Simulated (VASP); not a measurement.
# Eu3Si (Pm-3m) in VASP: single point with PBE+U

Aim: the single point of Eu3Si with PBE+U.

Everything below comes from runs of VASP 6.6.1. Logs are shortened: lines on timing, memory, paths and dates and some standing lists are left out, and cuts for length are marked.

## 1. The cell of the first run

The structure is cubic, space group Pm-3m (No. 221). Conventional cell: a = 5.034 Å, b = 5.034 Å, c = 5.034 Å, α = 90.00°, β = 90.00°, γ = 90.00°. Within 4.7 Å of Eu (site symmetry 4/mmm) lie 8 Eu at 3.56 Å and 4 Si at 3.56 Å. Within 4.7 Å of Si (site symmetry m-3m) lie 12 Eu at 3.56 Å.

## 2. Single point, PBE+U, collinear spin (31.89 Å³/atom)

Contents of INCAR:

```
SYSTEM = Eu3Si
PREC = Accurate ; ENCUT = 520
EDIFF = 1E-6 ; ISMEAR = 0
SIGMA = 0.05 ; LREAL = .False.
LASPH = .True. ; NELM = 150
ALGO = Normal ; ISIF = 2
LWAVE = .False. ; LCHARG = .False.
ISPIN = 2 ; MAGMOM = 7.81 7.81 7.81 -0.2
LORBIT = 11 ; LMAXMIX = 6
LDAU = .True. ; LDAUTYPE = 2
LDAUL = 3 -1 ; LDAUU = 6 0
LDAUJ = 0 0 ; LDAUPRINT = 1
GGA = PE ; NBANDS = 40
```

Contents of KPOINTS:

```
Automatic mesh
0
Gamma
  6 6 6
  0 0 0
```

Contents of POSCAR:

```
Eu3Si
1.0
    5.0337393177      0.0000000000      0.0000000000
    0.0000000000      5.0337393177      0.0000000000
    0.0000000000      0.0000000000      5.0337393177
Eu Si
3 1
Direct
    0.0000000000      0.5000000000      0.5000000000
    0.5000000000      0.5000000000      0.0000000000
    0.5000000000      0.0000000000      0.5000000000
    0.0000000000      0.0000000000      0.0000000000
```

Potentials or basis: VASP PAW PBE potentials, release 64 (Eu, Si).

Started as:

```sh
> cat potpaw_PBE.64/Eu/POTCAR potpaw_PBE.64/Si/POTCAR > POTCAR
> mpirun -np 1 vasp_std > vasp.out
```

OUTCAR:

```text
SYSTEM = Eu3Si
   PREC = Accurate
   ENCUT = 520
   EDIFF = 1E-6
   ISMEAR = 0
   LREAL = .False.
   LASPH = .True.
   NELM = 150
   ISIF = 2
   ISPIN = 2
   LORBIT = 11
   GGA = PE

 ion  position               nearest neighbor table
   1  0.000  0.500  0.500-
   2  0.500  0.500  0.000-
   3  0.500  0.000  0.500-
   4  0.000  0.000  0.000-

  LATTYP: Found a simple cubic cell.
 ALAT       =     5.0337393177

  Lattice vectors:

 A1 = (   5.0337393177,   0.0000000000,   0.0000000000)
 A2 = (   0.0000000000,   5.0337393177,   0.0000000000)
 A3 = (   0.0000000000,   0.0000000000,   5.0337393177)

Analysis of symmetry for initial positions (statically):
=====================================================================
 Subroutine PRICEL returns:
 Original cell was already a primitive cell.

 Routine SETGRP: Setting up the symmetry group for a
 simple cubic supercell.

 Subroutine GETGRP returns: Found 48 space group operations
 (whereof 48 operations were pure point group operations)
 out of a pool of 48 trial point group operations.

The static configuration has the point symmetry O_h .

Analysis of symmetry for dynamics (positions and initial velocities):
=====================================================================
 Subroutine PRICEL returns:
 Original cell was already a primitive cell.

 Routine SETGRP: Setting up the symmetry group for a
 simple cubic supercell.

 Subroutine GETGRP returns: Found 48 space group operations
 (whereof 48 operations were pure point group operations)
 out of a pool of 48 trial point group operations.

The dynamic configuration has the point symmetry O_h .

Analysis of structural, dynamic, and magnetic symmetry:
=====================================================================
 Subroutine PRICEL returns:
 Original cell was already a primitive cell.

 Routine SETGRP: Setting up the symmetry group for a
 simple cubic supercell.

 Subroutine GETGRP returns: Found 48 space group operations
 (whereof 48 operations were pure point group operations)
 out of a pool of 48 trial point group operations.

The overall configuration has the point symmetry O_h .

 Subroutine INISYM returns: Found 48 space group operations
 (whereof 48 operations are pure point group operations),
 and found     1 'primitive' translations

----------------------------------------------------------------------------------------

                                     Primitive cell

  volume of cell :     127.5476

  direct lattice vectors                    reciprocal lattice vectors
     5.033739318  0.000000000  0.000000000     0.198659473  0.000000000  0.000000000
     0.000000000  5.033739318  0.000000000     0.000000000  0.198659473  0.000000000
     0.000000000  0.000000000  5.033739318     0.000000000  0.000000000  0.198659473

  length of vectors
[... 109 lines left out ...]
   J (eV)           for each species LDAUJ =   0.0  0.0
   GGA     = PE    functional components
   LHFCALC =     F    Hartree Fock is set to
   AEXX    =    0.0000 exact exchange contribution
   IVDW    =     0    specifies the selected vdW correction
   LEPSILON=     F    determine dielectric tensor
   LRPA    =     F    only Hartree local field effects (RPA)
 spin polarized calculation
 Gauss-broadening in eV      SIGMA  =   0.05
  energy-cutoff  :      520.00
  volume of cell :      127.55
 maximum number of plane-waves:      3468
 NGX is ok and might be reduce to    40
   NGX = 19   NGY = 19   NGZ = 19

atom =   1  type =  1  l = 3

 onsite density matrix

spin component  1
[... 103 lines left out ...]
  o =  0.0001  v =  0.0000  0.0000  0.0000  0.0000  0.0000  0.0000  0.0000  0.6124 -0.0000 -0.7906  0.0000  0.0000  0.0000  0.0000      0.0000  0.0000  0.0000  0.0000  0.0000  0.0000  0.0000  0.0000  0.0000  0.0000  0.0000  0.0000  0.0000  0.0000
  o =  0.0002  v =  0.0000  0.0000  0.0000  0.0000  0.0000  0.0000  0.0000 -0.0000 -0.0000  0.0000  0.8504  0.0000  0.5262 -0.0003      0.0000  0.0000  0.0000  0.0000  0.0000  0.0000  0.0000  0.0000  0.0000  0.0000  0.0000  0.0000  0.0000  0.0000
  o =  0.0002  v =  0.0000  0.0000  0.0000  0.0000  0.0000  0.0000  0.0000  0.0000 -0.0000 -0.0000 -0.0003  0.1047 -0.0002 -0.9945      0.0000  0.0000  0.0000  0.0000  0.0000  0.0000  0.0000  0.0000  0.0000  0.0000  0.0000  0.0000  0.0000  0.0000
  o =  0.0004  v =  0.0000  0.0000  0.0000  0.0000  0.0000  0.0000  0.0000 -0.0000  1.0000 -0.0000  0.0000 -0.0000  0.0000 -0.0000      0.0000  0.0000  0.0000  0.0000  0.0000  0.0000  0.0000  0.0000  0.0000  0.0000  0.0000  0.0000  0.0000  0.0000
  o =  0.0006  v =  0.0000  0.0000  0.0000  0.0000  0.0000  0.0000  0.0000  0.7906  0.0000  0.6124  0.0000 -0.0000 -0.0000 -0.0000      0.0000  0.0000  0.0000  0.0000  0.0000  0.0000  0.0000  0.0000  0.0000  0.0000  0.0000  0.0000  0.0000  0.0000
  o =  0.0006  v =  0.0000  0.0000  0.0000  0.0000  0.0000  0.0000  0.0000 -0.0000 -0.0000 -0.0000  0.5262 -0.0007 -0.8504 -0.0001      0.0000  0.0000  0.0000  0.0000  0.0000  0.0000  0.0000  0.0000  0.0000  0.0000  0.0000  0.0000  0.0000  0.0000
  o =  0.0006  v =  0.0000  0.0000  0.0000  0.0000  0.0000  0.0000  0.0000 -0.0000 -0.0000 -0.0000 -0.0004 -0.9945  0.0006 -0.1047      0.0000  0.0000  0.0000  0.0000  0.0000  0.0000  0.0000  0.0000  0.0000  0.0000  0.0000  0.0000  0.0000  0.0000
  o =  0.9696  v =  0.0000 -1.0000 -0.0000  0.0000  0.0000  0.0000  0.0000  0.0000  0.0000  0.0000  0.0000  0.0000  0.0000  0.0000      0.0000  0.0000  0.0000  0.0000  0.0000  0.0000  0.0000  0.0000  0.0000  0.0000  0.0000  0.0000  0.0000  0.0000
  o =  0.9702  v =  0.0000 -0.0000  0.0000 -0.1204 -0.0597 -0.1055 -0.9853  0.0000  0.0000  0.0000  0.0000  0.0000  0.0000  0.0000      0.0000  0.0000  0.0000  0.0000  0.0000  0.0000  0.0000  0.0000  0.0000  0.0000  0.0000  0.0000  0.0000  0.0000
  o =  0.9702  v =  0.0000  0.0000 -0.0000  0.7424 -0.0097  0.6505 -0.1598  0.0000  0.0000  0.0000  0.0000  0.0000  0.0000  0.0000      0.0000  0.0000  0.0000  0.0000  0.0000  0.0000  0.0000  0.0000  0.0000  0.0000  0.0000  0.0000  0.0000  0.0000
  o =  0.9737  v =  0.6124  0.0000 -0.7906 -0.0000  0.0000  0.0000 -0.0000  0.0000  0.0000  0.0000  0.0000  0.0000  0.0000  0.0000      0.0000  0.0000  0.0000  0.0000  0.0000  0.0000  0.0000  0.0000  0.0000  0.0000  0.0000  0.0000  0.0000  0.0000
  o =  0.9750  v = -0.7906  0.0000 -0.6124 -0.0000  0.0000  0.0000 -0.0000  0.0000  0.0000  0.0000  0.0000  0.0000  0.0000  0.0000      0.0000  0.0000  0.0000  0.0000  0.0000  0.0000  0.0000  0.0000  0.0000  0.0000  0.0000  0.0000  0.0000  0.0000
  o =  0.9751  v =  0.0000 -0.0000 -0.0000  0.6436 -0.2148 -0.7345  0.0130  0.0000  0.0000  0.0000  0.0000  0.0000  0.0000  0.0000      0.0000  0.0000  0.0000  0.0000  0.0000  0.0000  0.0000  0.0000  0.0000  0.0000  0.0000  0.0000  0.0000  0.0000
  o =  0.9751  v =  0.0000 -0.0000  0.0000  0.1418  0.9748 -0.1618 -0.0590  0.0000  0.0000  0.0000  0.0000  0.0000  0.0000  0.0000      0.0000  0.0000  0.0000  0.0000  0.0000  0.0000  0.0000  0.0000  0.0000  0.0000  0.0000  0.0000  0.0000  0.0000

 number of electron      54.9999998 magnetization      21.6990433

 Free energy of the ion-electron system (eV)
  ---------------------------------------------------
  ext. energy  EPLUGINS =         0.00000000
  ---------------------------------------------------
  free energy    TOTEN  =       -38.22063250 eV

  energy without entropy =      -38.21796415  energy(sigma->0) =      -38.21929832

 E-fermi :   3.0333     XC(G=0):  -9.4683

 val. band max:        3.0237915798   @ k =   0.3333   0.3333   0.1667
 cond. band min:       3.1230568172   @ k =   0.0000   0.0000   0.0000
 fundamental gap:      0.0992652375
 Fermi energy:         3.0333010416

 spin component 1

 k-point     1 :       0.0000    0.0000    0.0000
  band No.  band energies     occupation
      1     -37.7026      1.00000
      2     -37.5904      1.00000
      3     -37.5904      1.00000
      4     -17.0055      1.00000
      5     -17.0055      1.00000
      6     -17.0055      1.00000
[... 829 lines left out ...]
     38       2.3675      1.00000
     39       2.3675      1.00000
 Fermi energy:         3.0333010416

 spin component 2

 k-point     1 :       0.0000    0.0000    0.0000
  band No.  band energies     occupation
      1     -34.5344      1.00000
      2     -34.3939      1.00000
      3     -34.3939      1.00000
      4     -14.7630      1.00000
      5     -14.7630      1.00000
      6     -14.7630      1.00000
[... 829 lines left out ...]
     38      11.2953      0.00000
     39      11.3122      0.00000
 [bands above 39 left out]

------------------------ aborting loop because EDIFF is reached ----------------------------------------

  FORCE on cell =-STRESS in cart. coord.  units (eV):
  Direction    XX          YY          ZZ          XY          YZ          ZX
  --------------------------------------------------------------------------------------
  -------------------------------------------------------------------------------------
  Total       -0.4233678     -0.4233678     -0.4233678      0.0000000      0.0000000      0.0000000
  in kB       -5.3180970     -5.3180970     -5.3180970      0.0000000      0.0000000      0.0000000
  external PRESSURE =      -5.3180970 kB  Pullay stress =       0.0000000 kB

 VOLUME and BASIS-vectors are now :
 -----------------------------------------------------------------------------
  energy-cutoff  :      520.00
  volume of cell :      127.55
      direct lattice vectors                 reciprocal lattice vectors
     5.033739318  0.000000000  0.000000000     0.198659473  0.000000000  0.000000000
     0.000000000  5.033739318  0.000000000     0.000000000  0.198659473  0.000000000
     0.000000000  0.000000000  5.033739318     0.000000000  0.000000000  0.198659473

 POSITION                                       TOTAL-FORCE (eV/Angst)
 -----------------------------------------------------------------------------------
      0.00000      2.51687      2.51687         0.000000      0.000000      0.000000
      2.51687      2.51687      0.00000         0.000000      0.000000      0.000000
      2.51687      0.00000      2.51687         0.000000      0.000000      0.000000
      0.00000      0.00000      0.00000         0.000000      0.000000      0.000000
 -----------------------------------------------------------------------------------
    total drift:                               -0.000000     -0.000000     -0.000000

  FREE ENERGIE OF THE ION-ELECTRON SYSTEM (eV)
  ---------------------------------------------------
  free  energy   TOTEN  =       -38.2206325002 eV

  energy  without entropy=      -38.2179641471  energy(sigma->0) =      -38.21929832

 total charge

# of ion       s       p       d       f       tot
--------------------------------------------------
    1        2.066   5.743   0.304   6.804  14.917
    2        2.066   5.743   0.304   6.804  14.917
    3        2.066   5.743   0.304   6.804  14.917
    4        0.770   0.781   0.000   0.000   1.551
--------------------------------------------------
tot          6.968  18.010   0.911  20.413  46.303

 magnetization (x)

# of ion       s       p       d       f       tot
--------------------------------------------------
    1        0.002  -0.105   0.108   6.799   6.804
    2        0.002  -0.105   0.108   6.799   6.804
    3        0.002  -0.105   0.108   6.799   6.804
    4       -0.015  -0.074   0.000   0.000  -0.089
--------------------------------------------------
tot         -0.010  -0.389   0.324  20.397  20.323
```

Wall time 5.7 min (1 thread of Intel Xeon Platinum 8488C (Sapphire Rapids), shared host); peak memory 0.38 GiB.

Results:

- Free energy: -38.2206 eV
- Pressure: -0.5 GPa
- Net moment: 21.70 μB per cell
- Site moments: Eu +6.80; Si -0.09 μB
- Valence electrons inside the program's atomic spheres: Eu 14.92; Si 1.55

Eigenvalues of the final occupation matrices:
```
    site  spin  trace                         eigenvalues
site 1 f     1   6.81  0.97 0.97 0.97 0.97 0.97 0.98 0.98
site 1 f     2   0.00  0.00 0.00 0.00 0.00 0.00 0.00 0.00
site 2 f     1   6.81  0.97 0.97 0.97 0.97 0.97 0.98 0.98
site 2 f     2   0.00  0.00 0.00 0.00 0.00 0.00 0.00 0.00
site 3 f     1   6.81  0.97 0.97 0.97 0.97 0.97 0.98 0.98
site 3 f     2   0.00  0.00 0.00 0.00 0.00 0.00 0.00 0.00
```

Caveat: the highest band isn't always empty, so the run may have too few bands; spin-orbit coupling is left out, which moves the levels of the heavy elements.

Checking the settings:

There is a warning in the output of the VASP run above:

```
Your highest band is occupied at some k-points! Unless you are
performing a calculation for an insulator or semiconductor, without
unoccupied bands, you have included TOO FEW BANDS!! Please increase
the parameter NBANDS in file INCAR to ensure that the highest band
is unoccupied at all k-points. It is always recommended to include
a few unoccupied bands to accelerate the convergence of
molecular-dynamics runs (even for insulators or semiconductors),
since the presence of unoccupied bands improves wavefunction
prediction and helps to suppress 'band-crossings'.
```

With 40 bands the highest one wasn't always empty. A run without an empty band can't tell whether further states should be occupied, and if they should, its results are off.

The run was repeated with this line in the INCAR, and nothing else changed:

```
NBANDS = 56
```

The warning no longer appears.

|  | first run | second run |
| --- | --- | --- |
| energy per atom, σ → 0 (eV) | -9.5548 | -9.5548 |
| pressure (GPa) | -0.53 | -0.53 |
| size of the cell's net moment (μB) | 21.70 | 21.70 |

Here the values hardly move, which could only be known by checking.

Both runs used VASP 6.6.1, the later one in a build with local bug fixes. The second took 6.0 min on one core of an Intel Xeon Platinum 8259CL, on a shared host.
